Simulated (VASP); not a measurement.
# MgO (de600) (Fm-3m) in VASP: notebook

MgO (de600) is run at these levels: LDA; tasks: relaxation of cell and atoms, single point.

All numbers are computed with VASP 6.6.1; they aren't measurements. Logs are shortened: lines on timing, memory, paths and dates and some standing lists are left out, and cuts for length are marked.

**What was measured.**

From “Electronic structure of alkaline earth and post-transition metal oxides”, 2009, arxiv:0908.1581, for a bulk crystal of MgO: band gap 7.83 eV.

The results are compared with them further down.

**1. The cell of the first run**

Symmetry: Fm-3m, No. 225, cubic system. Conventional cell: a = 4.161 Å, b = 4.161 Å, c = 4.161 Å, α = 90.00°, β = 90.00°, γ = 90.00°. Within 2.8 Å of Mg (site symmetry m-3m) lie 6 O at 2.08 Å. Within 2.8 Å of O (site symmetry m-3m) lie 6 Mg at 2.08 Å.

**2. Relaxation of cell and atoms, LDA**

The input, INCAR:

```
SYSTEM = MgO
  ALGO = Normal
  EDIFF = 1E-7
  EDIFFG = -0.002
  ENCUT = 600
  GGA = CA
  GGA_COMPAT = .False.
  IBRION = 2
  ISIF = 3
  ISMEAR = 0
  LASPH = .True.
  LCHARG = .False.
  LREAL = .False.
  LWAVE = .False.
  NELM = 120
  NELMIN = 4
  NSW = 100
  PREC = Accurate
  SIGMA = 0.02
```

The input, KPOINTS:

```
k-points
0
Gamma
  8 8 8
  0 0 0
```

The input, POSCAR:

```
MgO
1.0
    0.0000000000      2.0805909286      2.0805909286
    2.0805909286      0.0000000000      2.0805909286
    2.0805909286      2.0805909286      0.0000000000
Mg O
1 1
Direct
    0.0000000000      0.0000000000      0.0000000000
    0.5000000000      0.5000000000      0.5000000000
```

Potentials or basis: VASP PAW LDA potentials, release 64 (Mg_sv, O).

Started as:

```sh
cat potpaw_LDA.64/Mg_sv/POTCAR potpaw_LDA.64/O/POTCAR > POTCAR
mpirun -np 1 vasp_std > vasp.out
```

OUTCAR:

```text
SYSTEM = MgO
   EDIFF = 1E-7
   EDIFFG = -0.002
   ENCUT = 600
   GGA = CA
   IBRION = 2
   ISIF = 3
   ISMEAR = 0
   LASPH = .True.
   LREAL = .False.
   NELM = 120
   NELMIN = 4
   NSW = 100
   PREC = Accurate

 ion  position               nearest neighbor table
   1  0.000  0.000  0.000-   2 2.08   2 2.08   2 2.08   2 2.08   2 2.08   2 2.08
   2  0.500  0.500  0.500-   1 2.08   1 2.08   1 2.08   1 2.08   1 2.08   1 2.08

  LATTYP: Found a face centered cubic cell.
 ALAT       =     4.1611818572

  Lattice vectors:

 A1 = (   0.0000000000,   2.0805909286,   2.0805909286)
 A2 = (   2.0805909286,   0.0000000000,   2.0805909286)
 A3 = (   2.0805909286,   2.0805909286,   0.0000000000)

Analysis of symmetry for initial positions (statically):
=====================================================================
 Subroutine PRICEL returns:
 Original cell was already a primitive cell.

 Routine SETGRP: Setting up the symmetry group for a
 face centered cubic supercell.

 Subroutine GETGRP returns: Found 48 space group operations
 (whereof 48 operations were pure point group operations)
 out of a pool of 48 trial point group operations.

The static configuration has the point symmetry O_h .

Analysis of symmetry for dynamics (positions and initial velocities):
=====================================================================
 Subroutine PRICEL returns:
 Original cell was already a primitive cell.

 Routine SETGRP: Setting up the symmetry group for a
 face centered cubic supercell.

 Subroutine GETGRP returns: Found 48 space group operations
 (whereof 48 operations were pure point group operations)
 out of a pool of 48 trial point group operations.

The dynamic configuration has the point symmetry O_h .

 Subroutine INISYM returns: Found 48 space group operations
 (whereof 48 operations are pure point group operations),
 and found     1 'primitive' translations

----------------------------------------------------------------------------------------

                                     Primitive cell

  volume of cell :      18.0132

  direct lattice vectors                    reciprocal lattice vectors
     0.000000000  2.080590929  2.080590929    -0.240316341  0.240316341  0.240316341
[... 146 lines left out ...]

 VOLUME and BASIS-vectors are now :
 -----------------------------------------------------------------------------
  energy-cutoff  :      600.00
  volume of cell :       18.01
      direct lattice vectors                 reciprocal lattice vectors
     0.000000000  2.080590929  2.080590929    -0.240316341  0.240316341  0.240316341
     2.080590929  0.000000000  2.080590929     0.240316341 -0.240316341  0.240316341
     2.080590929  2.080590929  0.000000000     0.240316341  0.240316341 -0.240316341

 POSITION                                       TOTAL-FORCE (eV/Angst)
 -----------------------------------------------------------------------------------
      0.00000      0.00000      0.00000         0.000000      0.000000      0.000000
      2.08059      2.08059      2.08059        -0.000000     -0.000000     -0.000000
 -----------------------------------------------------------------------------------
    total drift:                                0.000000     -0.000000     -0.000000

  FREE ENERGIE OF THE ION-ELECTRON SYSTEM (eV)
  ---------------------------------------------------
  free  energy   TOTEN  =       -13.2459344471 eV

  energy  without entropy=      -13.2459344471  energy(sigma->0) =      -13.24593445

--------------------------------------- Ionic step        2  -------------------------------------------

 number of electron      15.9999983 magnetization

 Free energy of the ion-electron system (eV)
  ---------------------------------------------------
  ext. energy  EPLUGINS =         0.00000000
  ---------------------------------------------------
  free energy    TOTEN  =       -13.24594601 eV

  energy without entropy =      -13.24594601  energy(sigma->0) =      -13.24594601

 E-fermi :   3.0944     XC(G=0): -12.1177

 val. band max:        2.8479339719   @ k =   0.0000   0.0000   0.0000
 cond. band min:       7.8797181890   @ k =   0.0000   0.0000   0.0000
 fundamental gap:      5.0317842171
 Fermi energy:         3.0943824919

 k-point     1 :       0.0000    0.0000    0.0000
  band No.  band energies     occupation
      1     -68.3743      2.00000
      2     -35.8367      2.00000
      3     -35.8367      2.00000
      4     -35.8367      2.00000
      5     -14.3258      2.00000
      6       2.8479      2.00000
      7       2.8479      2.00000
      8       2.8479      2.00000
      9       7.8797      0.00000
     10      18.5634      0.00000
     11      18.5634      0.00000
     12      18.5634      0.00000
[... 331 lines left out ...]
 k-point    24 :      -0.3750    0.2500    0.1250
  band No.  band energies     occupation
      1     -68.3606      2.00000
      2     -35.9252      2.00000
      3     -35.8729      2.00000
      4     -35.8558      2.00000
      5     -12.6983      2.00000
      6      -1.3520      2.00000
      7       0.8034      2.00000
      8       1.7931      2.00000
      9      12.5971      0.00000
     10      15.1871      0.00000
     11      16.4697      0.00000
     12      19.8708      0.00000

 [... further k-points ...]
[... 5 lines left out ...]
  --------------------------------------------------------------------------------------
  -------------------------------------------------------------------------------------
  Total       -0.0002898     -0.0002898     -0.0002898     -0.0000000     -0.0000000      0.0000000
  in kB       -0.0257514     -0.0257514     -0.0257514     -0.0000000     -0.0000000      0.0000000
  external PRESSURE =      -0.0257514 kB  Pullay stress =       0.0000000 kB

 VOLUME and BASIS-vectors are now :
 -----------------------------------------------------------------------------
  energy-cutoff  :      600.00
  volume of cell :       18.03
      direct lattice vectors                 reciprocal lattice vectors
     0.000000000  2.081366386  2.081366386    -0.240226806  0.240226806  0.240226806
     2.081366386 -0.000000000  2.081366386     0.240226806 -0.240226806  0.240226806
     2.081366386  2.081366386  0.000000000     0.240226806  0.240226806 -0.240226806

 POSITION                                       TOTAL-FORCE (eV/Angst)
 -----------------------------------------------------------------------------------
      0.00000      2.08137      2.08137         0.000000      0.000000     -0.000000
      2.08137      2.08137      2.08137        -0.000000     -0.000000      0.000000
 -----------------------------------------------------------------------------------
    total drift:                               -0.000000     -0.000000      0.000000

  FREE ENERGIE OF THE ION-ELECTRON SYSTEM (eV)
  ---------------------------------------------------
  free  energy   TOTEN  =       -13.2459460094 eV

  energy  without entropy=      -13.2459460094  energy(sigma->0) =      -13.24594601

 reached required accuracy - stopping structural energy minimisation
```

CONTCAR:

```text
MgO
   1.00000000000000
     0.0000000000000000    2.0813663857897313    2.0813663857897313
     2.0813663857897313   -0.0000000000000000    2.0813663857897313
     2.0813663857897313    2.0813663857897313    0.0000000000000000
  Mg              O
     1     1
Direct
     1.0000000000000000    0.0000000000000000    0.0000000000000000
     0.5000000000000000    0.5000000000000000    0.5000000000000000

  0.00000000E+00  0.00000000E+00  0.00000000E+00
  0.00000000E+00  0.00000000E+00  0.00000000E+00
```

Run time: 5.9 s. Hardware: 1 thread of AMD EPYC 9R45 (Zen 5), shared host; peak memory 0.09 GiB.

What came out:

| Item | Value |
| --- | --- |
| Free energy | -13.2459 eV |
| Relaxed volume | 9.02 Å³/atom |
| Relaxed cell | a = 2.943 Å, b = 2.943 Å, c = 2.943 Å, α = 60.00°, β = 60.00°, γ = 60.00° |
| Space group after relaxing (to 0.05 Å) | Fm-3m (No. 225) |
| Energy gained by relaxing | 0.0 meV/atom |
| Ionic steps | 2 |
| Pressure after relaxing | 0.0 GPa |
| Band gap on the k mesh | 5.03 eV, direct |

Final structure:
```
CELL_PARAMETERS angstrom
0.00000 2.08137 2.08137
2.08137 0.00000 2.08137
2.08137 2.08137 0.00000
ATOMIC_POSITIONS crystal
Mg 0.00000 0.00000 0.00000
O 0.50000 0.50000 0.50000
```

Caveat: the cutoff is under 1.25 times the usual one of these potentials, so pressure, stress and relaxed cells hold a basis-set (Pulay) error.

**3. Single point, LDA**

The input, INCAR:

```
PREC = Accurate
ENCUT = 600
EDIFF = 1E-6
ISMEAR = 0
SIGMA = 0.1
LREAL = False
LASPH = True
NELM = 120
ALGO = Normal
ISIF = 2
LWAVE = False
LCHARG = False
GGA = CA
NBANDS = 15
GGA_COMPAT = False
```

The input, KPOINTS:

```
Automatic mesh
0
Gamma
  8 8 8
```

POSCAR is that of step 2.

Potentials or basis: VASP PAW LDA potentials, release 64 (Mg_sv, O).

Started as:

```sh
cat potpaw_LDA.64/Mg_sv/POTCAR potpaw_LDA.64/O/POTCAR > POTCAR
mpirun -np 1 vasp_std > vasp.out
```

It took 6.4 s on 1 thread of Intel Xeon Platinum 8488C (Sapphire Rapids), shared host; peak memory 0.12 GiB.

It converged, with:

| Quantity | Value |
| --- | --- |
| Free energy | -13.2459 eV |
| Pressure | 0.1 GPa |
| Band gap on the k mesh | 5.04 eV, direct |

Levels at points of the mesh, in eV from the valence-band top:
```tsv
k point	band 5	band 6	band 7	band 8	band 9	band 10	band 11	band 12
(0.00, 0.00, 0.00)	-17.18	0.00	0.00	0.00	5.04	15.72	15.72	15.72
(0.50, 0.00, 0.00)	-15.70	-4.85	-0.71	-0.71	7.97	12.83	16.38	16.38
(0.50, 0.50, 0.00)	-15.46	-4.27	-1.42	-1.42	8.92	10.16	13.28	19.19
```

Caveat: the cutoff is under 1.25 times the usual one of these potentials, so pressure, stress and relaxed cells hold a basis-set (Pulay) error.

**4. How close it comes**

Step 3. A measured gap of MgO is 7.83 eV (quoted in “Electronic structure of alkaline earth and post-transition metal oxides”, 2009, arxiv:0908.1581); the calculated 5.04 eV misses it by -2.79 eV. The value is that of LDA, without temperature or zero-point motion. Semilocal functionals fall short of measured gaps as a rule.

A closer look at the VASP input:

There is a fault in the input of the VASP runs behind these results. With these potentials the plane-wave cutoff is too low for an accurate stress. An incomplete basis shows most in the stress, where it acts as a false pressure (Pulay stress), and so also in a relaxed cell. The usual choice for stresses is about 1.3 times the largest ENMAX.

Each run in the table below was done again with the change shown and all else as before.

| run | change | quantity | first run | second run |
| --- | --- | --- | --- | --- |
| MgO, LDA, 8×8×8 mesh, Mg_sv, relaxed cell | ENCUT 600 → 650 | relaxed volume per atom (Å³) | 9.02 | 9.00 |
| MgO, LDA, 8×8×8 mesh, Mg_sv, fixed geometry | ENCUT 600 → 650 | gap on the k mesh (eV) | 5.04 | 5.04 |

The values in the table hardly move, which could only be known by checking.

All runs used VASP 6.6.1, the later ones in a build with local bug fixes that don't change this comparison. The second runs took 3.5 s to 5.2 s each on one core of an Intel Xeon, on a shared host.
